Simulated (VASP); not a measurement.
# MoS2 (R3m) in VASP: G0W0 quasiparticle levels with PBE

Aim: the G0W0 quasiparticle levels of MoS2 with PBE.

All numbers are computed with VASP 6.6.1; they aren't measurements. Logs are shortened: lines on timing, memory, paths and dates and some standing lists are left out, and cuts for length are marked.

**1. The cell of the first run**

The structure is trigonal, space group R3m (No. 160). The conventional cell has a = 3.004 Å, b = 3.004 Å, c = 17.461 Å, α = 90.00°, β = 90.00°, γ = 120.00°. Within 3.1 Å of Mo (site symmetry 3m) lie 6 S at 2.24 to 2.34 Å and 6 Mo at 3.00 Å. Within 3.1 Å of S (site symmetry 3m) lie 3 Mo at 2.34 Å and 7 S at 2.99 to 3.00 Å. Within 3.1 Å of S (site symmetry 3m) lie 3 Mo at 2.24 Å and 7 S at 2.99 to 3.00 Å.

**2. G0W0 quasiparticle levels, PBE**

POSCAR

```
MoS2
1.0
    1.5018290000      0.8670820000      5.8203810000
   -1.5018290000      0.8670820000      5.8203810000
    0.0000000000     -1.7341630000      5.8203810000
Mo S
1 2
Direct
    0.0044212452      0.0044212452      0.0044212452
    0.2477000000      0.2477000000      0.2477000000
    0.4190000000      0.4190000000      0.4190000000
```

INCAR.step1

```
SYSTEM = MoS2
PREC = Accurate ; ENCUT = 500
EDIFF = 1E-8 ; ISMEAR = 0
SIGMA = 0.01 ; LREAL = .False.
LASPH = .True. ; NELM = 80
ALGO = Normal ; LWAVE = .True.
LCHARG = .False. ; GGA = PE
```

INCAR.step2

```
SYSTEM = MoS2
PREC = Accurate ; ENCUT = 500
EDIFF = 1E-8 ; ISMEAR = 0
SIGMA = 0.01 ; LREAL = .False.
LASPH = .True. ; NELM = 1
ALGO = Exact ; LWAVE = .True.
LCHARG = .False. ; GGA = PE
NBANDS = 306 ; LOPTICS = .True.
ISTART = 1
```

INCAR.step3

```
SYSTEM = MoS2
PREC = Accurate ; ENCUT = 500
EDIFF = 1E-8 ; ISMEAR = 0
SIGMA = 0.01 ; LREAL = .False.
LASPH = .True. ; ALGO = EVGW0
LWAVE = .False. ; LCHARG = .False.
GGA = PE ; NELMGW = 1
NBANDS = 306 ; ENCUTGW = 200.0
NOMEGA = 48 ; PRECFOCK = Fast
ISTART = 1 ; NBANDSGW = 21
```

KPOINTS

```
Automatic mesh
0
Gamma
  2 2 2
  0 0 0
```

Potentials or basis: VASP PAW PBE potentials, release 64 (Mo_sv_GW, S_GW).

The run is started by

```bash
> cat potpaw_PBE.64/Mo_sv_GW/POTCAR potpaw_PBE.64/S_GW/POTCAR > POTCAR
> cp INCAR.step1 INCAR
> mpirun -np 1 vasp_std > vasp.out
> cp INCAR.step2 INCAR
> mpirun -np 1 vasp_std > vasp.out
> cp INCAR.step3 INCAR
> mpirun -np 1 vasp_std > vasp.out
```

OUTCAR:

```text
SYSTEM = MoS2
   PREC = Accurate
   ENCUT = 500
   EDIFF = 1E-8
   ISMEAR = 0
   LREAL = .False.
   LASPH = .True.
   GGA = PE
   NELMGW = 1
   ENCUTGW = 200.0
   PRECFOCK = Fast
   ISTART = 1

 ion  position               nearest neighbor table
   1  0.004  0.004  0.004-   3 2.24   3 2.24   3 2.24   2 2.34   2 2.34   2 2.34
   2  0.248  0.248  0.248-   1 2.34   1 2.34   1 2.34
   3  0.419  0.419  0.419-   1 2.24   1 2.24   1 2.24

  LATTYP: Found a trigonal (rhomboedric) cell.
 ALAT       =     6.0732327903
 COS(alpha) =     0.8776986276

  Lattice vectors:

 A1 = (   1.5018290000,   0.8670820000,   5.8203810000)
 A2 = (  -1.5018290000,   0.8670820000,   5.8203810000)
 A3 = (   0.0000000000,  -1.7341630000,   5.8203810000)

Analysis of symmetry for initial positions (statically):
=====================================================================
 Subroutine PRICEL returns:
 Original cell was already a primitive cell.

 Routine SETGRP: Setting up the symmetry group for a
 trigonal (rhombohedral) supercell.

 Subroutine GETGRP returns: Found  6 space group operations
 (whereof  6 operations were pure point group operations)
 out of a pool of 12 trial point group operations.

The static configuration has the point symmetry C_3v.

Analysis of symmetry for dynamics (positions and initial velocities):
=====================================================================
 Subroutine PRICEL returns:
 Original cell was already a primitive cell.

 Routine SETGRP: Setting up the symmetry group for a
 trigonal (rhombohedral) supercell.

 Subroutine GETGRP returns: Found  6 space group operations
 (whereof  6 operations were pure point group operations)
 out of a pool of 12 trial point group operations.

The dynamic configuration has the point symmetry C_3v.

 Subroutine INISYM returns: Found  6 space group operations
 (whereof  6 operations are pure point group operations),
 and found     1 'primitive' translations

----------------------------------------------------------------------------------------

                                     Primitive cell

  volume of cell :      45.4761

  direct lattice vectors                    reciprocal lattice vectors
     1.501829000  0.867082000  5.820381000     0.332927384  0.192215651  0.057270008
    -1.501829000  0.867082000  5.820381000    -0.332927384  0.192215651  0.057270008
     0.000000000 -1.734163000  5.820381000     0.000000000 -0.384431301  0.057270042

  length of vectors
     6.073232790  6.073232790  6.073232771     0.388673839  0.388673839  0.388673749

  position of ions in fractional coordinates (direct lattice)
     0.004421245  0.004421245  0.004421245
     0.247700000  0.247700000  0.247700000
     0.419000000  0.419000000  0.419000000

  ion indices of the primitive-cell ions
   primitive index   ion index
                 1           1
                 2           2
                 3           3

----------------------------------------------------------------------------------------

 KPOINTS: Automatic mesh

Automatic generation of k-mesh.
 Grid dimensions read from file:
 generate k-points for:    2    2    2

 Generating k-lattice:

  Cartesian coordinates                     Fractional coordinates (reciprocal lattice)
     0.166463692  0.096107825  0.028635004     0.500000000  0.000000000 -0.000000000
    -0.166463692  0.096107825  0.028635004     0.000000000  0.500000000 -0.000000000
     0.000000000 -0.192215651  0.028635021    -0.000000000 -0.000000000  0.500000000

  Length of vectors
     0.194336920  0.194336920  0.194336874

  Shift w.r.t. Gamma in fractional coordinates (k-lattice)
     0.000000000  0.000000000  0.000000000

 Subroutine IBZKPT returns following result:
 ===========================================

 Found      4 irreducible k-points:

 Following reciprocal coordinates:
            Coordinates               Weight
  0.000000  0.000000  0.000000      1.000000
  0.500000  0.000000  0.000000      3.000000
  0.500000  0.500000  0.000000      3.000000
  0.500000  0.500000  0.500000      1.000000
   k-points           NKPTS =      4   k-points in BZ     NKDIM =      8   number of bands    NBANDS=    306
   number of dos      NEDOS =    301   number of ions     NIONS =      3
   total plane-waves  NPLWV = 110592
   dimension x,y,z NGX =    48 NGY =   48 NGZ =   48
   dimension x,y,z NGXF=    96 NGYF=   96 NGZF=   96
   ions per type =               1   2
   NGX,Y,Z   is equivalent  to a cutoff of  13.14, 13.14, 13.14 a.u.
   NGXF,Y,Z  is equivalent  to a cutoff of  26.28, 26.28, 26.28 a.u.
 SYSTEM =  MoS2
   PREC   = accura    normal or accurate (medium, high low for compatibility)
   ISTART =      1    job   : 0-new  1-cont  2-samecut
   ICHARG =      0    charge: 1-file 2-atom 10-const
   ISPIN  =      1    spin polarized calculation?
   LNONCOLLINEAR =      F non collinear calculations
   LSORBIT =      F    spin-orbit coupling
   LASPH  =      T    aspherical Exc in radial PAW
   ENCUT  =  500.0 eV  36.75 Ry    6.06 a.u.  11.07 11.07 11.07*2*pi/ulx,y,z
   NELM   =     60;   NELMIN=  2; NELMDL=  0     # of ELM steps
   EDIFF  = 0.1E-07   stopping-criterion for ELM
   LREAL  =      F    real-space projection
   EDIFFG = 0.1E-06   stopping-criterion for IOM
   NSW    =      0    number of steps for IOM
   IBRION =     -1    ionic relax: 0-MD 1-quasi-New 2-CG
   NFREE  =      0    steps in history (QN), initial steepest desc. (CG)
   ISIF   =      0    stress and relaxation
   ISYM   =      3    0-nonsym 1-usesym 2-fastsym
   POTIM  = 0.5000    time-step for ionic-motion
   TEBEG  =    0.0;   TEEND  =   0.0 temperature during run
   PSTRESS=    0.0 pullay stress
   NELECT =      26.0000    total number of electrons
   NUPDOWN=      -1.0000    fix difference up-down
   EMIN   =  10.00;   EMAX   =-10.00  energy-range for DOS
   EFERMI =   0.00;   METHOD = LEGACY
   ISMEAR =     0;   SIGMA  =   0.01  broadening in eV -4-tet -1-fermi 0-gaus
   EFERMI_NEDOS =   21; number of points for ismear=-14 and -15
   IALGO  =     38    algorithm
   IMIX   =      4    mixing-type and parameters
     AMIX     =   0.40;   BMIX     =  1.00
     AMIX_MAG =   1.60;   BMIX_MAG =  1.00
  volume/ion in A,a.u.               =      15.16       102.30
  Fermi-wavevector in a.u.,A,eV,Ry     =   1.358746  2.567657 25.118944  1.846190
  Thomas-Fermi vector in A             =   2.485553
   LORBIT       =      0    0 simple, 1 ext, 2 COOP (PROOUT), +10 PAW based schemes
   GGA     = PE    functional components
   LHFCALC =     T    Hartree Fock is set to
   PRECFOCK=fast      Normal, Fast or Accurate (Low or Medium for compatibility)
   ENCUT4O =  -1.0   cutoff for four orbital integrals eV
   NKREDX  =     1    reduce k-point grid by
   NKREDY  =     1    reduce k-point grid by
   NKREDZ  =     1    reduce k-point grid by
   AEXX    =    1.0000 exact exchange contribution
   HFSCREEN=    0.0000 screening length (either q_TF or 0.3 A-1)
   HFSCREENC=   0.0000 screening length for correlation (either q_TF or 0.3 A-1)
   ENCUTFOCK=  -1.0 apply spherical cutoff to Coloumb kernel
   IVDW    =     0    specifies the selected vdW correction
   LEPSILON=     F    determine dielectric tensor
   LRPA    =     F    only Hartree local field effects (RPA)
   LRPAFORCE           =     F    calculate RPA forces
   ENCUTGW             = 200.0    cutoff for response function in eV
   ENCUTGWSOFT         = 160.0    soft cutoff for Coulomb kernel in GW response function in eV
   ENCUTLF             =  -1.0    cutoff for local field effects
   NELMGW              =     1    number of iterations in solving QP/BSE equation
   NELMHF              =     1    number of iterations in the inner HF iteration
   NKREDLFX            =     1    NKREDLFY  =   1   NKREDLFZ  =   1
 non-spin polarized calculation
 Gauss-broadening in eV      SIGMA  =   0.01
  energy-cutoff  :      500.00
  volume of cell :       45.48
 maximum number of plane-waves:      1180
 NGX is ok and might be reduce to    48
  NGX = 24; NGY = 24; NGZ = 24
   NGX = 23   NGY = 23   NGZ = 23
 maximum number of plane-waves:       288

 QP shifts <psi_nk| G(iteration)W_0 |psi_nk>: iteration 1
 for sc-GW calculations column KS-energies equals QP-energies in previous step
 and V_xc(KS)=  KS-energies - (<T + V_ion + V_H > + <T+V_H+V_ion>^1  + <V_x>^1)

 k-point   1 :       0.0000    0.0000    0.0000
  band No.  KS-energies  QP-energies   sigma(KS)   V_xc(KS)     V^pw_x(r,r')   Z            occupation Imag(sigma)

      1     -51.7577     -52.4852     -24.5473     -23.4116     -39.3031       0.6405       2.0000       2.3431
      2     -25.9055     -26.5679     -23.2427     -22.2758     -33.0425       0.6851       2.0000       1.7710
      3     -25.7382     -26.4341     -23.5916     -22.5712     -32.6784       0.6820       2.0000       1.2159
      4     -25.7382     -26.4341     -23.5916     -22.5712     -32.6784       0.6820       2.0000       1.2159
      5      -6.2780      -7.0010     -14.7277     -13.7266     -22.2304       0.7223       2.0000       1.8153
      6      -4.0215      -4.7239     -15.3409     -14.3714     -22.0384       0.7246       2.0000       1.4174
[... 13 lines left out ...]
     20      19.3635      19.5550     -12.7397     -12.9789      -6.9785       0.8009       0.0000      -0.4472
     21      20.1324      20.5088     -12.3534     -12.8266      -6.0146       0.7954       0.0000      -0.5563

 k-point   2 :       0.5000    0.0000    0.0000
  band No.  KS-energies  QP-energies   sigma(KS)   V_xc(KS)     V^pw_x(r,r')   Z            occupation Imag(sigma)

      1     -51.6725     -52.4074     -24.6089     -23.4716     -39.2966       0.6462       2.0000       2.3080
      2     -26.4468     -27.0886     -22.9436     -22.0065     -32.7435       0.6850       2.0000       1.7728
      3     -25.8978     -26.5964     -23.4727     -22.4532     -32.7155       0.6853       2.0000       1.3501
      4     -25.7464     -26.4525     -23.4558     -22.4345     -33.0746       0.6913       2.0000       1.6639
      5      -3.7241      -4.4459     -15.9112     -14.9202     -22.3897       0.7284       2.0000       1.2559
      6      -3.4264      -4.1076     -15.5140     -14.5670     -22.0146       0.7194       2.0000       1.2998
[... 13 lines left out ...]
     20      17.4910      17.7143     -12.3498     -12.6291      -6.6060       0.7995       0.0000      -0.3704
     21      19.6158      19.8791     -12.3399     -12.6718      -6.0470       0.7935       0.0000      -0.5612

 k-point   3 :       0.5000    0.5000    0.0000
  band No.  KS-energies  QP-energies   sigma(KS)   V_xc(KS)     V^pw_x(r,r')   Z            occupation Imag(sigma)

      1     -51.6725     -52.4029     -24.6089     -23.4716     -39.2966       0.6423       2.0000       2.3079
      2     -26.4467     -27.0911     -22.9439     -22.0065     -32.7446       0.6874       2.0000       1.7724
      3     -25.8982     -26.5933     -23.4720     -22.4534     -32.7147       0.6824       2.0000       1.3495
      4     -25.7468     -26.4483     -23.4541     -22.4345     -33.0716       0.6881       2.0000       1.6618
      5      -3.7507      -4.4603     -15.7944     -14.8149     -22.3433       0.7244       2.0000       1.3016
      6      -3.4076      -4.1047     -15.6322     -14.6693     -22.0554       0.7240       2.0000       1.2548
[... 13 lines left out ...]
     20      18.1876      18.4708     -13.0664     -13.4232      -7.0843       0.7938       0.0000      -0.4811
     21      19.9471      20.3501     -13.9552     -14.4657      -7.5990       0.7895       0.0000      -0.6273

 k-point   4 :       0.5000    0.5000    0.5000
  band No.  KS-energies  QP-energies   sigma(KS)   V_xc(KS)     V^pw_x(r,r')   Z            occupation Imag(sigma)

      1     -51.7577     -52.4827     -24.5474     -23.4116     -39.3031       0.6383       2.0000       2.3431
      2     -25.9056     -26.5677     -23.2449     -22.2747     -33.0372       0.6825       2.0000       1.7658
      3     -25.7385     -26.4321     -23.5921     -22.5713     -32.6780       0.6795       2.0000       1.2153
      4     -25.7385     -26.4321     -23.5921     -22.5713     -32.6780       0.6795       2.0000       1.2153
      5      -5.8888      -6.5838     -14.9955     -14.0254     -22.3305       0.7164       2.0000       1.6639
      6      -4.7205      -5.4895     -14.8496     -13.8001     -21.7968       0.7327       2.0000       1.6464
[... 13 lines left out ...]
     20      19.8715      20.2411     -12.0716     -12.5355      -5.8273       0.7968       0.0000      -0.5244
     21      19.8715      20.2411     -12.0716     -12.5355      -5.8273       0.7968       0.0000      -0.5244
```

It took 2.9 min on 1 thread of Intel Xeon 6975P-C (Granite Rapids), shared host; peak memory 0.43 GiB.

Results:

| Quantity | Value |
| --- | --- |
| Quasiparticle gap | 2.50 eV |
| Least direct quasiparticle gap | 2.65 eV |
| Band gap of the starting levels on the mesh | 1.48 eV |
| Least direct gap of the starting levels on the mesh | 1.98 eV |

Caveat: the k points lie up to 1.22 Å⁻¹ apart; screening cutoff and mesh are small and nothing is extrapolated, so the quasiparticle values aren't converged.

Checking the settings:

The output of the VASP run above holds a warning:

```
Automatic setting of frequency mesh for GW failed. Frequency mesh
properly not suitable for determining QP energies. Consider
increasing number of kpoints.
```

The frequency grid, with NOMEGA = 48 and OMEGAMAX left to VASP, is too coarse for a Kohn–Sham gap of 1.48 eV. By default VASP stretches the grid to reach the deepest valence level, and Mo_sv_GW holds deep semicore states, so few points are left for the transitions near the gap. The warning speaks of k-points, but it appears when OMEGAMAX/NOMEGA is more than about half the Kohn–Sham gap, and a denser frequency grid ends it on the same k mesh.

So the calculation was run again with these lines in the INCAR, all else as before:

```
NOMEGA = 96
OMEGAMAX = 30
```

The warning no longer appears. A third run, with NOMEGA = 192, tests whether that is enough.

|  | first run | second run | third run |
| --- | --- | --- | --- |
| quasiparticle gap (eV) | 2.50 | 2.34 | 2.31 |
| least direct quasiparticle gap (eV) | 2.65 | 2.50 | 2.49 |

The coarse grid made the gap 0.16 eV wider than the second run's. Refining further moves it by only 0.03 eV, so about 2.31 eV is the value to keep from these settings. The k mesh, the bands and the response cutoff are unchanged, so this says nothing about their convergence.

All runs used VASP 6.6.1, the later ones in a build with local bug fixes that don't change this comparison. The second took 189 s on one core of an Intel Xeon Platinum 8259CL, on a shared host.
